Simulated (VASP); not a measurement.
## ZrS: elastic constants with LDA

The system is ZrS.

```
Zr S
1.0
     0.00000    2.56823    2.56823
     2.56823    0.00000    2.56823
     2.56823    2.56823    0.00000
Zr S
1 1
Direct
  0.00000 0.00000 0.00000
  0.50000 0.50000 0.50000
```

```yaml
Program: VASP 6.6.1
Task: elastic constants
Functional: LDA
Potentials_or_basis: VASP PAW LDA potentials, release 64 (Zr_sv, S)
Cutoff: 600 eV
k_mesh: 14 × 14 × 14
Occupations: fermi-dirac, width 0.15 eV
Spin: no spin polarisation
Dipole_correction: no
Ions_in_elastic_constants: relaxed
Further_INCAR_settings: ALGO = Normal; EDIFF = 1e-08; IBRION = 6; POTIM = 0.015; NSW = 1; ISIF = 3
```

The elastic constants C11, C12, C44 are 373, 47, 27 GPa and the voigt bulk modulus is 156 GPa. The highest phonon frequency at Γ, LO-TO splitting left out is 272 cm⁻¹.

Phonon frequencies in cm⁻¹ (negative: imaginary):
```csv
q point,frequencies
"(0.000, 0.000, 0.000)",0 0 0 272 272 272
```

Elastic tensor in Voigt notation (GPa, in the Cartesian axes of the cell as first typed):
```
373  47  47   0   0   0
 47 373  47   0   0   0
 47  47 373   0   0   0
  0   0   0  27   0   0
  0   0   0   0  27   0
  0   0   0   0   0  27
```

Clamped-ion elastic tensor (GPa):
```
373  47  47   0   0   0
 47 373  47   0   0   0
 47  47 373   0   0   0
  0   0   0  27   0   0
  0   0   0   0  27   0
  0   0   0   0   0  27
```

It took 20 min on 1 thread of Intel(R) Xeon(R) 6975P-C (Granite Rapids), with other jobs on the host, peak memory 0.74 GiB.

Checking the settings:

The output of the VASP run above holds a warning:

```
Your highest band is occupied at some k-points! Unless you are
performing a calculation for an insulator or semiconductor, without
unoccupied bands, you have included TOO FEW BANDS!! Please increase
the parameter NBANDS in file INCAR to ensure that the highest band
is unoccupied at all k-points. It is always recommended to include
a few unoccupied bands to accelerate the convergence of
molecular-dynamics runs (even for insulators or semiconductors),
since the presence of unoccupied bands improves wavefunction
prediction and helps to suppress 'band-crossings'.
```

With 13 bands the highest one wasn't always empty. A run without an empty band can't tell whether further states should be occupied, and if they should, its results are off.

So the calculation was run again with this line in the INCAR, all else as before:

```
NBANDS = 19
```

The warning no longer appears.

|  | first run | second run |
| --- | --- | --- |
| highest mode of the calculated cell (cm⁻¹) | 272 | 272 |

Here the values hardly move, which could only be known by checking.

Both runs used VASP 6.6.1, the later one in a build with local bug fixes. The second took 44 min on one core of an Intel Xeon Platinum 8375C, on a shared host.

The run was launched with:

```sh
cat potpaw_LDA.64/Zr_sv/POTCAR potpaw_LDA.64/S/POTCAR > POTCAR
mpirun -np 1 vasp_std > vasp.out
```
